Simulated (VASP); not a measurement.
# Si (Imma) in VASP: G0W0 quasiparticle levels with PBEsol

Aim: the G0W0 quasiparticle levels of Si with PBEsol.

All numbers are computed with VASP 6.6.1; they aren't measurements. Logs are shortened: lines on timing, memory, paths and dates and some standing lists are left out, and cuts for length are marked.

### 1 The cell of the first run

It takes space group Imma (No. 74, orthorhombic). The conventional cell has a = 3.804 Å, b = 3.864 Å, c = 5.379 Å, α = 90.00°, β = 90.00°, γ = 90.00°. Within 3.1 Å of Si (site symmetry mm2) lie 4 Si at 2.34 to 2.35 Å.

### 2 G0W0 quasiparticle levels, PBEsol

POSCAR

```
Si
1.0
    0.0212906881      2.7109528141      2.6896621261
    2.7109528141      0.0212906881      2.6896621261
    2.7322435022      2.7322435022      0.0000000000
Si
2
Direct
    0.0011216308      0.0011216308     -0.0011216308
    0.2488783692      0.2488783692      0.2511216308
```

INCAR.step1

```
  PREC = Accurate
  ENCUT = 500
  EDIFF = 1E-8
  ISMEAR = 0
  SIGMA = 0.01
  LREAL = False
  LASPH = True
  NELM = 80
  ALGO = Normal
  LWAVE = True
  LCHARG = False
  GGA = PS
```

INCAR.step2

```
  PREC = Accurate
  ENCUT = 500
  EDIFF = 1E-8
  ISMEAR = 0
  SIGMA = 0.01
  LREAL = False
  LASPH = True
  NELM = 1
  ALGO = Exact
  LWAVE = True
  LCHARG = False
  GGA = PS
  NBANDS = 93
  LOPTICS = True
  ISTART = 1
```

INCAR.step3

```
  PREC = Accurate
  ENCUT = 500
  EDIFF = 1E-8
  ISMEAR = 0
  SIGMA = 0.01
  LREAL = False
  LASPH = True
  ALGO = EVGW0
  LWAVE = False
  LCHARG = False
  GGA = PS
  NELMGW = 1
  NBANDS = 93
  ENCUTGW = 100.0
  NOMEGA = 48
  PRECFOCK = Fast
  ISTART = 1
  NBANDSGW = 12
```

KPOINTS

```
Automatic mesh
0
Gamma
  4 4 4
```

Potentials or basis: VASP PAW PBE potentials, release 64 (Si_GW).

Run with:

```bash
cat potpaw_PBE.64/Si_GW/POTCAR > POTCAR
cp INCAR.step1 INCAR
mpirun -np 1 vasp_std > vasp.out
cp INCAR.step2 INCAR
mpirun -np 1 vasp_std > vasp.out
cp INCAR.step3 INCAR
mpirun -np 1 vasp_std > vasp.out
```

OUTCAR:

```text
PREC = Accurate
   ENCUT = 500
   EDIFF = 1E-8
   ISMEAR = 0
   LREAL = False
   LASPH = True
   GGA = PS
   NELMGW = 1
   ENCUTGW = 100.0
   PRECFOCK = Fast
   ISTART = 1

 ion  position               nearest neighbor table
   1  0.001  0.001  0.999-   2 2.34   2 2.34   2 2.35   2 2.35
   2  0.249  0.249  0.251-   1 2.34   1 2.34   1 2.35   1 2.35

  LATTYP: Found a body centered orthorhombic cell.
 ALAT       =     3.8037566568
 B/A-ratio  =     1.0158314964
 C/A-ratio  =     1.4142135624

  Lattice vectors:

 A1 = (   2.7109528141,   0.0212906881,  -2.6896621261)
 A2 = (  -2.7109528141,  -0.0212906881,  -2.6896621261)
 A3 = (   0.0212906881,   2.7109528141,   2.6896621261)

Analysis of symmetry for initial positions (statically):
=====================================================================
 Subroutine PRICEL returns:
 Original cell was already a primitive cell.

 Routine SETGRP: Setting up the symmetry group for a
 body centered orthorhombic supercell.

 Subroutine GETGRP returns: Found  8 space group operations
 (whereof  4 operations were pure point group operations)
 out of a pool of  8 trial point group operations.

The static configuration has the point symmetry C_2v.
 The point group associated with its full space group is D_2h.

Analysis of symmetry for dynamics (positions and initial velocities):
=====================================================================
 Subroutine PRICEL returns:
 Original cell was already a primitive cell.

 Routine SETGRP: Setting up the symmetry group for a
 body centered orthorhombic supercell.

 Subroutine GETGRP returns: Found  8 space group operations
 (whereof  4 operations were pure point group operations)
 out of a pool of  8 trial point group operations.

The dynamic configuration has the point symmetry C_2v.
 The point group associated with its full space group is D_2h.

 Subroutine INISYM returns: Found  8 space group operations
 (whereof  4 operations are pure point group operations),
 and found     1 'primitive' translations

----------------------------------------------------------------------------------------

                                     Primitive cell

  volume of cell :      39.5316

  direct lattice vectors                    reciprocal lattice vectors
     0.021290688  2.710952814  2.689662126    -0.185896955  0.185896955  0.185896955
     2.710952814  0.021290688  2.689662126     0.185896955 -0.185896955  0.185896955
     2.732243502  2.732243502  0.000000000     0.182999795  0.182999795 -0.185896955

  length of vectors
     3.818900471  3.818900471  3.863975817     0.321982972  0.321982972  0.318646399

  position of ions in fractional coordinates (direct lattice)
     0.001121631  0.001121631  0.998878369
     0.248878369  0.248878369  0.251121631

  ion indices of the primitive-cell ions
   primitive index   ion index
                 1           1
                 2           2

----------------------------------------------------------------------------------------

 KPOINTS: Automatic mesh

Automatic generation of k-mesh.
 Grid dimensions read from file:
 generate k-points for:    4    4    4

 Generating k-lattice:

  Cartesian coordinates                     Fractional coordinates (reciprocal lattice)
    -0.046474239  0.046474239  0.046474239     0.250000000  0.000000000  0.000000000
     0.046474239 -0.046474239  0.046474239     0.000000000  0.250000000  0.000000000
     0.045749949  0.045749949 -0.046474239     0.000000000  0.000000000  0.250000000

  Length of vectors
     0.080495743  0.080495743  0.079661600

  Shift w.r.t. Gamma in fractional coordinates (k-lattice)
     0.000000000  0.000000000  0.000000000

 Subroutine IBZKPT returns following result:
 ===========================================

 Found     18 irreducible k-points:

 Following reciprocal coordinates:
            Coordinates               Weight
  0.000000  0.000000  0.000000      1.000000
  0.250000  0.000000  0.000000      4.000000
  0.500000  0.000000  0.000000      2.000000
  0.250000  0.250000  0.000000      2.000000
  0.500000  0.250000  0.000000      4.000000
 -0.250000  0.250000  0.000000      2.000000
[... 10 lines left out ...]
  0.250000  0.250000  0.500000      2.000000
 -0.250000  0.250000  0.500000      2.000000
   k-points           NKPTS =     18   k-points in BZ     NKDIM =     64   number of bands    NBANDS=     93
   number of dos      NEDOS =    301   number of ions     NIONS =      2
   total plane-waves  NPLWV =  21952
   dimension x,y,z NGX =    28 NGY =   28 NGZ =   28
   dimension x,y,z NGXF=    56 NGYF=   56 NGZF=   56
   ions per type =               2
   NGX,Y,Z   is equivalent  to a cutoff of  12.19, 12.19, 12.05 a.u.
   NGXF,Y,Z  is equivalent  to a cutoff of  24.38, 24.38, 24.09 a.u.
 SYSTEM =  unknown system
   PREC   = accura    normal or accurate (medium, high low for compatibility)
   ISTART =      1    job   : 0-new  1-cont  2-samecut
   ICHARG =      0    charge: 1-file 2-atom 10-const
   ISPIN  =      1    spin polarized calculation?
   LNONCOLLINEAR =      F non collinear calculations
   LSORBIT =      F    spin-orbit coupling
   LASPH  =      T    aspherical Exc in radial PAW
   ENCUT  =  500.0 eV  36.75 Ry    6.06 a.u.   6.96  6.96  7.04*2*pi/ulx,y,z
   NELM   =     60;   NELMIN=  2; NELMDL=  0     # of ELM steps
   EDIFF  = 0.1E-07   stopping-criterion for ELM
   LREAL  =      F    real-space projection
   EDIFFG = 0.1E-06   stopping-criterion for IOM
   NSW    =      0    number of steps for IOM
   IBRION =     -1    ionic relax: 0-MD 1-quasi-New 2-CG
   NFREE  =      0    steps in history (QN), initial steepest desc. (CG)
   ISIF   =      0    stress and relaxation
   ISYM   =      3    0-nonsym 1-usesym 2-fastsym
   POTIM  = 0.5000    time-step for ionic-motion
   TEBEG  =    0.0;   TEEND  =   0.0 temperature during run
   PSTRESS=    0.0 pullay stress
   NELECT =       8.0000    total number of electrons
   NUPDOWN=      -1.0000    fix difference up-down
   EMIN   =  10.00;   EMAX   =-10.00  energy-range for DOS
   EFERMI =   0.00;   METHOD = LEGACY
   ISMEAR =     0;   SIGMA  =   0.01  broadening in eV -4-tet -1-fermi 0-gaus
   EFERMI_NEDOS =   21; number of points for ismear=-14 and -15
   IALGO  =     38    algorithm
   IMIX   =      4    mixing-type and parameters
     AMIX     =   0.40;   BMIX     =  1.00
     AMIX_MAG =   1.60;   BMIX_MAG =  1.00
  volume/ion in A,a.u.               =      19.77       133.39
  Fermi-wavevector in a.u.,A,eV,Ry     =   0.961147  1.816305 12.569114  0.923804
  Thomas-Fermi vector in A             =   2.090494
   LORBIT       =      0    0 simple, 1 ext, 2 COOP (PROOUT), +10 PAW based schemes
   GGA     = PS    functional components
   LHFCALC =     T    Hartree Fock is set to
   PRECFOCK=fast      Normal, Fast or Accurate (Low or Medium for compatibility)
   ENCUT4O =  -1.0   cutoff for four orbital integrals eV
   NKREDX  =     1    reduce k-point grid by
   NKREDY  =     1    reduce k-point grid by
   NKREDZ  =     1    reduce k-point grid by
   AEXX    =    1.0000 exact exchange contribution
   HFSCREEN=    0.0000 screening length (either q_TF or 0.3 A-1)
   HFSCREENC=   0.0000 screening length for correlation (either q_TF or 0.3 A-1)
   ENCUTFOCK=  -1.0 apply spherical cutoff to Coloumb kernel
   IVDW    =     0    specifies the selected vdW correction
   LEPSILON=     F    determine dielectric tensor
   LRPA    =     F    only Hartree local field effects (RPA)
   LRPAFORCE           =     F    calculate RPA forces
   ENCUTGW             = 100.0    cutoff for response function in eV
   ENCUTGWSOFT         =  80.0    soft cutoff for Coulomb kernel in GW response function in eV
   ENCUTLF             =  -1.0    cutoff for local field effects
   NELMGW              =     1    number of iterations in solving QP/BSE equation
   NELMHF              =     1    number of iterations in the inner HF iteration
   NKREDLFX            =     1    NKREDLFY  =   1   NKREDLFZ  =   1
 non-spin polarized calculation
 Gauss-broadening in eV      SIGMA  =   0.01
  energy-cutoff  :      500.00
  volume of cell :       39.53
 maximum number of plane-waves:      1015
  NGX = 16; NGY = 16; NGZ = 16
   NGX = 13   NGY = 13   NGZ = 15
 maximum number of plane-waves:       100
 NGX is ok and might be reduce to    14

 QP shifts <psi_nk| G(iteration)W_0 |psi_nk>: iteration 1
 for sc-GW calculations column KS-energies equals QP-energies in previous step
 and V_xc(KS)=  KS-energies - (<T + V_ion + V_H > + <T+V_H+V_ion>^1  + <V_x>^1)

 k-point   1 :       0.0000    0.0000    0.0000
  band No.  KS-energies  QP-energies   sigma(KS)   V_xc(KS)     V^pw_x(r,r')   Z            occupation Imag(sigma)

      1      -6.4969      -6.9103     -11.1064     -10.4976     -17.5221       0.6790       2.0000       1.2551
      2       5.4999       5.1134     -11.9251     -11.4137     -13.0154       0.7558       2.0000       0.1041
      3       5.6283       5.2452     -11.9317     -11.4255     -13.0059       0.7568       2.0000       0.1035
      4       5.6536       5.2716     -11.9714     -11.4667     -13.0500       0.7570       2.0000       0.1049
      5       8.0213       8.2501      -9.8751     -10.1789      -5.6253       0.7531       0.0000      -0.0636
      6       8.0551       8.2863      -9.9047     -10.2116      -5.6343       0.7533       0.0000      -0.0641
      7       8.1972       8.4268      -9.8971     -10.2017      -5.5932       0.7538       0.0000      -0.0653
      8       9.0818       9.4447     -10.5800     -11.0668      -5.7615       0.7455       0.0000      -0.0700
      9      13.1983      13.5120      -9.6814     -10.0988      -4.2372       0.7516       0.0000      -0.2140
     10      13.3394      13.6524      -9.6908     -10.1072      -4.2107       0.7518       0.0000      -0.2254
     11      13.3425      13.3862      -8.0548      -8.1113      -2.6625       0.7723       0.0000      -0.2954
     12      16.6234      16.6516      -8.5248      -8.5619      -2.2765       0.7612       0.0000      -0.5948

 k-point   2 :       0.2500    0.0000    0.0000
  band No.  KS-energies  QP-energies   sigma(KS)   V_xc(KS)     V^pw_x(r,r')   Z            occupation Imag(sigma)
[... 257 lines left out ...]
      1      -2.1183      -2.5258     -11.6056     -11.0191     -16.0955       0.6947       2.0000       0.5569
      2      -2.1183      -2.5258     -11.6056     -11.0191     -16.0955       0.6947       2.0000       0.5569
      3       1.6116       1.1446     -10.7196     -10.0819     -12.9266       0.7323       2.0000       0.1554
      4       1.6116       1.1446     -10.7196     -10.0819     -12.9266       0.7323       2.0000       0.1554
      5       9.8137       9.9656      -9.5661      -9.7668      -4.9558       0.7569       0.0000      -0.0995
      6       9.8137       9.9656      -9.5661      -9.7668      -4.9558       0.7569       0.0000      -0.0995
      7      10.6402      10.9022      -9.8640     -10.2175      -4.6789       0.7411       0.0000      -0.1494
      8      10.6402      10.9022      -9.8640     -10.2175      -4.6789       0.7411       0.0000      -0.1494
      9      16.0733      16.3458     -10.4104     -10.7830      -3.8946       0.7311       0.0000      -0.5296
     10      16.0733      16.3458     -10.4104     -10.7830      -3.8946       0.7311       0.0000      -0.5296
     11      18.5922      18.8742     -10.1593     -10.5423      -3.3989       0.7365       0.0000      -0.7368
     12      18.5922      18.8742     -10.1593     -10.5423      -3.3989       0.7365       0.0000      -0.7368
```

Run time: 5 min. Hardware: 1 thread of Intel Xeon 8259CL, shared host; peak memory 0.53 GiB.

What came out:

```
Band gap on the k mesh, mean-field level : 0.32 eV, indirect (least direct gap 2.37 eV)
Quasiparticle gap                        : 0.83 eV
Least direct quasiparticle gap           : 2.98 eV
```

Caveat: the k points lie up to 0.51 Å⁻¹ apart; screening cutoff and mesh are small and nothing is extrapolated, so the quasiparticle values aren't converged.

A closer look at the VASP input:

There is a warning in the output of the VASP run above:

```
Automatic setting of frequency mesh for GW failed. Frequency mesh
properly not suitable for determining QP energies. Consider
increasing number of kpoints.
```

The frequency grid, with NOMEGA = 48 and OMEGAMAX left to VASP, is too coarse for a Kohn–Sham gap of 0.32 eV. The warning speaks of k-points, but it appears when OMEGAMAX/NOMEGA is more than about half the Kohn–Sham gap, and a denser frequency grid ends it on the same k mesh.

The run was repeated with these lines in the INCAR, all else as before:

```
NOMEGA = 208
OMEGAMAX = 30
```

The warning no longer appears. A third run, with NOMEGA = 320, tests whether that is enough.

|  | first run | second run | third run |
| --- | --- | --- | --- |
| quasiparticle gap (eV) | 0.83 | 0.82 | 0.82 |
| least direct quasiparticle gap (eV) | 2.98 | 2.97 | 2.97 |

Here the coarse grid did little harm: the three values of the gap lie within 0.01 eV, and those of the direct gap within 0.01 eV. That could only be known by checking. The k mesh, the bands and the response cutoff are unchanged, so this says nothing about their convergence.

All runs used VASP 6.6.1, the later ones in a build with local bug fixes that don't change this comparison. The second took 176 s on one core of an Intel Xeon Platinum 8375C, on a shared host.
